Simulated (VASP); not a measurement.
# Sb (Fm-3m) in VASP: further runs, part 2 of 2

VASP 6.6.1.

## 3. Single point, PBE

This run uses another cell than the first one: it holds 1 atom, not 6.

INCAR

```
SYSTEM = Sb
PREC = Accurate
ENCUT = 520
EDIFF = 1E-7
ISMEAR = 0
SIGMA = 0.1
LREAL = .FALSE.
LASPH = .TRUE.
NELM = 80
ALGO = Normal
ISIF = 2
LWAVE = .FALSE.
LCHARG = .FALSE.
GGA = PE
NBANDS = 8
```

KPOINTS

```
regular mesh
0
G
  6 6 6
  0 0 0
```

POSCAR

```
Sb
1.0
    0.0000000000      2.3943115993      2.3943115993
    2.3943115993      0.0000000000      2.3943115993
    2.3943115993      2.3943115993      0.0000000000
Sb
1
Direct
    0.0000000000      0.0000000000      0.0000000000
```

Potentials or basis: VASP PAW PBE potentials, release 64 (Sb).

Command:

```bash
$ cat potpaw_PBE.64/Sb/POTCAR > POTCAR
$ mpirun -np 1 vasp_std > vasp.out
```

OUTCAR:

```text
SYSTEM = Sb
   PREC = Accurate
   ENCUT = 520
   EDIFF = 1E-7
   ISMEAR = 0
   LREAL = .FALSE.
   LASPH = .TRUE.
   NELM = 80
   ISIF = 2
   GGA = PE

 ion  position               nearest neighbor table
   1  0.000  0.000  0.000-

  LATTYP: Found a face centered cubic cell.
 ALAT       =     4.7886231986

  Lattice vectors:

 A1 = (   0.0000000000,   2.3943115993,   2.3943115993)
 A2 = (   2.3943115993,   0.0000000000,   2.3943115993)
 A3 = (   2.3943115993,   2.3943115993,   0.0000000000)

Analysis of symmetry for initial positions (statically):
=====================================================================
 Subroutine PRICEL returns:
 Original cell was already a primitive cell.

 Routine SETGRP: Setting up the symmetry group for a
 face centered cubic supercell.

 Subroutine GETGRP returns: Found 48 space group operations
 (whereof 48 operations were pure point group operations)
 out of a pool of 48 trial point group operations.

The static configuration has the point symmetry O_h .

Analysis of symmetry for dynamics (positions and initial velocities):
=====================================================================
 Subroutine PRICEL returns:
 Original cell was already a primitive cell.

 Routine SETGRP: Setting up the symmetry group for a
 face centered cubic supercell.

 Subroutine GETGRP returns: Found 48 space group operations
 (whereof 48 operations were pure point group operations)
 out of a pool of 48 trial point group operations.

The dynamic configuration has the point symmetry O_h .

 Subroutine INISYM returns: Found 48 space group operations
 (whereof 48 operations are pure point group operations),
 and found     1 'primitive' translations

----------------------------------------------------------------------------------------

                                     Primitive cell

  volume of cell :      27.4519

[... 97 lines left out ...]
     AMIX_MAG =   1.60;   BMIX_MAG =  1.00
  volume/ion in A,a.u.               =      27.45       185.25
  Fermi-wavevector in a.u.,A,eV,Ry     =   0.927985  1.753637 11.716734  0.861156
  Thomas-Fermi vector in A             =   2.054113
   LORBIT       =      0    0 simple, 1 ext, 2 COOP (PROOUT), +10 PAW based schemes
   GGA     = PE    functional components
   LHFCALC =     F    Hartree Fock is set to
   AEXX    =    0.0000 exact exchange contribution
   IVDW    =     0    specifies the selected vdW correction
   LEPSILON=     F    determine dielectric tensor
   LRPA    =     F    only Hartree local field effects (RPA)
 non-spin polarized calculation
 Gauss-broadening in eV      SIGMA  =   0.10
  energy-cutoff  :      520.00
  volume of cell :       27.45
 maximum number of plane-waves:       754
 NGX is ok and might be reduce to    28

 number of electron       5.0000000 magnetization

 Free energy of the ion-electron system (eV)
  ---------------------------------------------------
  ext. energy  EPLUGINS =         0.00000000
  ---------------------------------------------------
  free energy    TOTEN  =        -3.85943530 eV

  energy without entropy =       -3.84842501  energy(sigma->0) =       -3.85393015

 E-fermi :   8.4980     XC(G=0): -10.1510

 val. band max:        8.1512026313   @ k =  -0.1667   0.1667   0.0000
 cond. band min:       8.5186395784   @ k =  -0.3333   0.3333   0.1667
 fundamental gap:      0.3674369471
 Fermi energy:         8.4980311332

 k-point     1 :       0.0000    0.0000    0.0000
  band No.  band energies     occupation
      1      -4.5026      2.00000
      2      13.4523      0.00000
      3      13.4523      0.00000
      4      13.4523      0.00000
      5      18.1648      0.00000
      6      18.1648      0.00000
      7      18.1648      0.00000
      8      18.5153      0.00000
[... 155 lines left out ...]
 k-point    16 :      -0.3333    0.5000    0.1667
  band No.  band energies     occupation
      1       0.8716      2.00000
      2       4.2371      2.00000
      3       6.4425      2.00000
      4       7.1670      2.00000
      5      15.6496      0.00000
      6      16.2385      0.00000
      7      21.7360      0.00000
      8      21.9675      0.00000

------------------------ aborting loop because EDIFF is reached ----------------------------------------

  FORCE on cell =-STRESS in cart. coord.  units (eV):
  Direction    XX          YY          ZZ          XY          YZ          ZX
  --------------------------------------------------------------------------------------
  -------------------------------------------------------------------------------------
  Total       -0.0022828     -0.0022828     -0.0022828     -0.0000000     -0.0000000      0.0000000
  in kB       -0.1332285     -0.1332285     -0.1332285     -0.0000000     -0.0000000      0.0000000
  external PRESSURE =      -0.1332285 kB  Pullay stress =       0.0000000 kB

 VOLUME and BASIS-vectors are now :
 -----------------------------------------------------------------------------
  energy-cutoff  :      520.00
  volume of cell :       27.45
      direct lattice vectors                 reciprocal lattice vectors
     0.000000000  2.394311599  2.394311599    -0.208828291  0.208828291  0.208828291
     2.394311599  0.000000000  2.394311599     0.208828291 -0.208828291  0.208828291
     2.394311599  2.394311599  0.000000000     0.208828291  0.208828291 -0.208828291

 POSITION                                       TOTAL-FORCE (eV/Angst)
 -----------------------------------------------------------------------------------
      0.00000      0.00000      0.00000         0.000000      0.000000      0.000000
 -----------------------------------------------------------------------------------
    total drift:                                0.000000     -0.000000     -0.000000

  FREE ENERGIE OF THE ION-ELECTRON SYSTEM (eV)
  ---------------------------------------------------
  free  energy   TOTEN  =        -3.8594352951 eV

  energy  without entropy=       -3.8484250134  energy(sigma->0) =       -3.85393015
```

OSZICAR:

```text
N       E                     dE             d eps       ncg     rms          rms(c)
DAV:   1     0.424343122849E+01    0.42434E+01   -0.17663E+03   256   0.415E+02
DAV:   2    -0.378396857851E+01   -0.80274E+01   -0.77083E+01   376   0.502E+01
DAV:   3    -0.386417229826E+01   -0.80204E-01   -0.80200E-01   312   0.583E+00
DAV:   4    -0.386443021747E+01   -0.25792E-03   -0.25792E-03   400   0.384E-01
DAV:   5    -0.386443050783E+01   -0.29036E-06   -0.29083E-06   312   0.778E-03    0.164E+00
DAV:   6    -0.386111883736E+01    0.33117E-02   -0.21354E-03   304   0.241E-01    0.926E-01
DAV:   7    -0.385942024300E+01    0.16986E-02   -0.44109E-03   312   0.349E-01    0.562E-02
DAV:   8    -0.385943586496E+01   -0.15622E-04   -0.55663E-05   352   0.583E-02    0.437E-03
DAV:   9    -0.385943599274E+01   -0.12778E-06   -0.77123E-07   328   0.665E-03    0.992E-04
DAV:  10    -0.385943538496E+01    0.60778E-06   -0.66104E-08   368   0.152E-03    0.857E-04
DAV:  11    -0.385943525222E+01    0.13275E-06   -0.12735E-09   248   0.306E-04    0.117E-04
DAV:  12    -0.385943529509E+01   -0.42876E-07   -0.20030E-10   208   0.801E-05
   1 F= -.38594353E+01 E0= -.38539302E+01  d E =-.110103E-01
```

stdout:

```text
POSCAR found type information on POSCAR Sb
 POSCAR found :  1 types and       1 ions
 scaLAPACK will be used
 LDA part: xc-table for (Slater+PW92), standard interpolation
 POSCAR, INCAR and KPOINTS ok, starting setup
 FFT: planning ... GRIDC
 FFT: planning ... GRID_SOFT
 FFT: planning ... GRID
 WAVECAR not read
 entering main loop
```

Run time: 7.9 s. Hardware: 1 thread of AMD EPYC 7R43 (Zen 3), shared host; peak memory 0.12 GiB.

Results:

* Free energy: -3.8594 eV
* Pressure: 0.0 GPa

Caveat: the k points lie up to 0.38 Å⁻¹ apart; spin-orbit coupling is left out, which moves the levels of the heavy elements.

## 4. Single point, PBE

This run uses another cell than the first one: it holds 1 atom, not 6.

INCAR

```
SYSTEM = Sb
PREC     = Accurate       ! precision mode
ENCUT    = 520            ! plane-wave cutoff, eV
EDIFF    = 1E-6           ! SCF threshold, eV
ISMEAR   = 0              ! smearing method
SIGMA    = 0.1            ! smearing width, eV
LREAL    = .FALSE.        ! projectors in reciprocal space
LASPH    = .TRUE.         ! aspherical terms in the spheres
NELM     = 60             ! most SCF steps
ALGO     = Normal         ! electronic algorithm
ISIF     = 2              ! what is computed and relaxed
LWAVE    = .FALSE.        ! write WAVECAR
LCHARG   = .FALSE.        ! write CHGCAR
GGA      = PE             ! functional
NBANDS   = 8              ! bands
```

KPOINTS

```
Automatic mesh
0
G
  6 6 6
  0 0 0
```

POSCAR

```
Sb
1.0
    0.0000000000      2.5049848768      2.5049848768
    2.5049848768      0.0000000000      2.5049848768
    2.5049848768      2.5049848768      0.0000000000
Sb
1
Direct
    0.0000000000      0.0000000000      0.0000000000
```

Command:

```bash
$ cat potpaw_PBE.64/Sb/POTCAR > POTCAR
$ mpirun -np 1 vasp_std > vasp.out
```

Wall time 5.6 s (1 thread of AMD EPYC 7R43 (Zen 3), shared host); peak memory 0.11 GiB.

The run converged. Its results:

```yaml
Free_energy: -3.7779 eV
Pressure: -5.9 GPa
```

Levels at points of the mesh, in eV from the Fermi level:
```tsv
k point	band 1	band 2	band 3	band 4	band 5	band 6	band 7
(0.00, 0.00, 0.00)	-12.03	4.05	4.05	4.05	9.26	9.26	9.26
(0.50, 0.00, 0.00)	-9.09	-5.10	2.72	2.72	7.06	8.51	8.51
(0.50, 0.50, 0.00)	-7.88	-4.35	0.12	0.12	3.85	4.47	16.35
```

Caveat: the k points lie up to 0.36 Å⁻¹ apart; spin-orbit coupling is left out, which moves the levels of the heavy elements.

## 5. Relaxation of cell and atoms, PBE

This run uses another cell than the first one: it holds 1 atom, not 6.

INCAR

```
SYSTEM = Sb
  PREC = Accurate
  ENCUT = 600
  EDIFF = 1E-6
  ISMEAR = 0
  SIGMA = 0.1
  LREAL = .FALSE.
  LASPH = .TRUE.
  NELM = 100
  ALGO = Normal
  ISIF = 3
  LWAVE = .FALSE.
  LCHARG = .FALSE.
  GGA = PE
  IBRION = 2
  NSW = 90
  EDIFFG = -0.04
```

KPOINTS

```
regular mesh
0
G
  6 6 6
  0 0 0
```

POSCAR is that of step 4.

Potentials or basis: VASP PAW PBE potentials, release 64 (Sb).

Command:

```bash
$ cat potpaw_PBE.64/Sb/POTCAR > POTCAR
$ mpirun -np 1 vasp_std > vasp.out
```

OUTCAR:

```text
SYSTEM = Sb
   PREC = Accurate
   ENCUT = 600
   EDIFF = 1E-6
   ISMEAR = 0
   LREAL = .FALSE.
   LASPH = .TRUE.
   NELM = 100
   ISIF = 3
   GGA = PE
   IBRION = 2
   NSW = 90
   EDIFFG = -0.04

 ion  position               nearest neighbor table
   1  0.000  0.000  0.000-

  LATTYP: Found a face centered cubic cell.
 ALAT       =     5.0099697536

  Lattice vectors:

 A1 = (   0.0000000000,   2.5049848768,   2.5049848768)
 A2 = (   2.5049848768,   0.0000000000,   2.5049848768)
 A3 = (   2.5049848768,   2.5049848768,   0.0000000000)

Analysis of symmetry for initial positions (statically):
=====================================================================
 Subroutine PRICEL returns:
 Original cell was already a primitive cell.

 Routine SETGRP: Setting up the symmetry group for a
[... 161 lines left out ...]

 val. band max:        6.8435580540   @ k =  -0.3333   0.1667   0.0000
 cond. band min:       6.9568844436   @ k =  -0.3333   0.3333   0.1667
 fundamental gap:      0.1133263896
 Fermi energy:         6.8516732926

 k-point     1 :       0.0000    0.0000    0.0000
  band No.  band energies     occupation
      1      -5.1805      2.00000
      2      10.8998      0.00000
      3      10.8998      0.00000
      4      10.8998      0.00000
      5      16.1122      0.00000
      6      16.1122      0.00000
[... 202 lines left out ...]
--------------------------------------- Ionic step        3  -------------------------------------------

 number of electron       5.0000000 magnetization

 Free energy of the ion-electron system (eV)
  ---------------------------------------------------
  ext. energy  EPLUGINS =         0.00000000
  ---------------------------------------------------
  free energy    TOTEN  =        -3.85956088 eV

  energy without entropy =       -3.84855957  energy(sigma->0) =       -3.85406023

 E-fermi :   8.5031     XC(G=0): -10.1528

 val. band max:        8.1570299884   @ k =  -0.1667   0.1667   0.0000
 cond. band min:       8.5234690000   @ k =  -0.3333   0.3333   0.1667
 fundamental gap:      0.3664390115
 Fermi energy:         8.5030911402

 k-point     1 :       0.0000    0.0000    0.0000
  band No.  band energies     occupation
      1      -4.5006      2.00000
      2      13.4603      0.00000
      3      13.4603      0.00000
      4      13.4603      0.00000
      5      18.1711      0.00000
      6      18.1711      0.00000
[... 161 lines left out ...]
  FREE ENERGIE OF THE ION-ELECTRON SYSTEM (eV)
  ---------------------------------------------------
  free  energy   TOTEN  =        -3.8595608836 eV

  energy  without entropy=       -3.8485595729  energy(sigma->0) =       -3.85406023

 reached required accuracy - stopping structural energy minimisation
```

OSZICAR:

```text
N       E                     dE             d eps       ncg     rms          rms(c)
DAV:   1     0.807335582436E+01    0.80734E+01   -0.17637E+03   192   0.619E+02
DAV:   2    -0.360081775483E+01   -0.11674E+02   -0.11587E+02   282   0.781E+01
DAV:   3    -0.378290902279E+01   -0.18209E+00   -0.18194E+00   234   0.101E+01
[... 19 lines left out ...]
DAV:   2    -0.386217952039E+01    0.48780E-02   -0.37545E-03   192   0.518E-01    0.223E-01
DAV:   3    -0.385956951502E+01    0.26100E-02   -0.49581E-03   198   0.407E-01    0.679E-02
DAV:   4    -0.385956662120E+01    0.28938E-05   -0.26984E-05   204   0.563E-02    0.565E-02
DAV:   5    -0.385956135798E+01    0.52632E-05   -0.28975E-06   192   0.158E-02    0.125E-02
DAV:   6    -0.385956088359E+01    0.47439E-06   -0.85923E-08    96   0.273E-03
   3 F= -.38595609E+01 E0= -.38540602E+01  d E =-.816861E-01
```

Wall time 12 s (1 thread of AMD EPYC 7R43 (Zen 3), shared host); peak memory 0.13 GiB.

What came out:

| Item | Value |
| --- | --- |
| Free energy | -3.8596 eV |
| Relaxed volume | 27.44 Å³/atom |
| Relaxed cell | a = 3.386 Å, b = 3.386 Å, c = 3.386 Å, α = 60.00°, β = 60.00°, γ = 60.00° |
| Space group after relaxing (to 0.05 Å) | Fm-3m (No. 225) |
| Energy gained by relaxing | 81.7 meV/atom |
| Ionic steps | 3 |
| Pressure after relaxing | 0.0 GPa |

Step by step:
```
step  energy change (eV)  largest force (eV/Å)  pressure (GPa)  volume (Å³)
   1              0.0000                0.0000           -5.86        31.44
   2             -0.0754                0.0000            2.18        26.49
   3             -0.0817                0.0000            0.01        27.44
```

Final structure:
```
Sb
1.0
     0.00000    2.39399    2.39399
     2.39399    0.00000    2.39399
     2.39399    2.39399    0.00000
Sb
1
Direct
  0.00000 0.00000 0.00000
```

Caveat: the k points lie up to 0.38 Å⁻¹ apart in the final cell; spin-orbit coupling is left out, which moves the levels of the heavy elements.

## 6. The runs side by side

| task | cell | k mesh | cutoff (eV) | gap on the mesh (eV) | pressure (GPa) | relaxed volume (Å³/atom) |
| --- | --- | --- | --- | --- | --- | --- |
| relaxation of cell and atoms | relaxed from a = 6.781 Å, angles 60.0°, 6 atoms | 4 × 4 × 4 | 600 | - | 0.1 | 32.07 |
| single point | a = 3.386 Å, angles 60.0°, 1 atom | 6 × 6 × 6 | 520 | none | 0.0 | - |
| single point | a = 3.543 Å, angles 60.0°, 1 atom | 6 × 6 × 6 | 520 | none | -5.9 | - |
| relaxation of cell and atoms | relaxed from a = 3.543 Å, angles 60.0°, 1 atom | 6 × 6 × 6 | 600 | none | 0.0 | 27.44 |

Alike in all rows: level PBE; potentials or basis VASP PAW PBE potentials, release 64 (Sb); no spin polarisation; smearing gaussian 0.1 eV.

Caveats: some runs use coarse meshes; spin-orbit coupling is left out, which moves the levels of the heavy elements; the bands computed are all filled at some k points, so no gap is given (some runs).

Absolute energies hang on the potentials; compare differences alone.

A second look at the settings:

The output of one of the VASP runs behind these results (Sb, PBE, 4×4×4 mesh; its input isn't in this part, but step 6 uses its results) holds a warning:

```
Your highest band is occupied at some k-points! Unless you are
performing a calculation for an insulator or semiconductor, without
unoccupied bands, you have included TOO FEW BANDS!! Please increase
the parameter NBANDS in file INCAR to ensure that the highest band
is unoccupied at all k-points. It is always recommended to include
a few unoccupied bands to accelerate the convergence of
molecular-dynamics runs (even for insulators or semiconductors),
since the presence of unoccupied bands improves wavefunction
prediction and helps to suppress 'band-crossings'.
```

With 19 bands the highest one wasn't always empty. A run without an empty band can't tell whether further states should be occupied, and if they should, its results are off.

So the calculation was run again with this line in the INCAR, all else as before:

```
NBANDS = 27
```

The warning no longer appears.

|  | first run | second run |
| --- | --- | --- |
| energy per atom, σ → 0 (eV) | -3.9069 | -3.9120 |
| relaxed volume per atom (Å³) | 32.07 | 32.03 |

With the change the energy per atom falls by 0.0051 eV. As far as this setting goes, the second run's values are the better ones. But the second run ends far from its input cell, whose plane waves it kept, so it should be relaxed again from there. The other settings and the input cell are as before, and weren't tested.

Both runs used VASP 6.6.1, the later one in a build with local bug fixes that don't change this comparison. The second took 22 min on one core of an Intel Xeon Platinum 8375C, on a shared host.
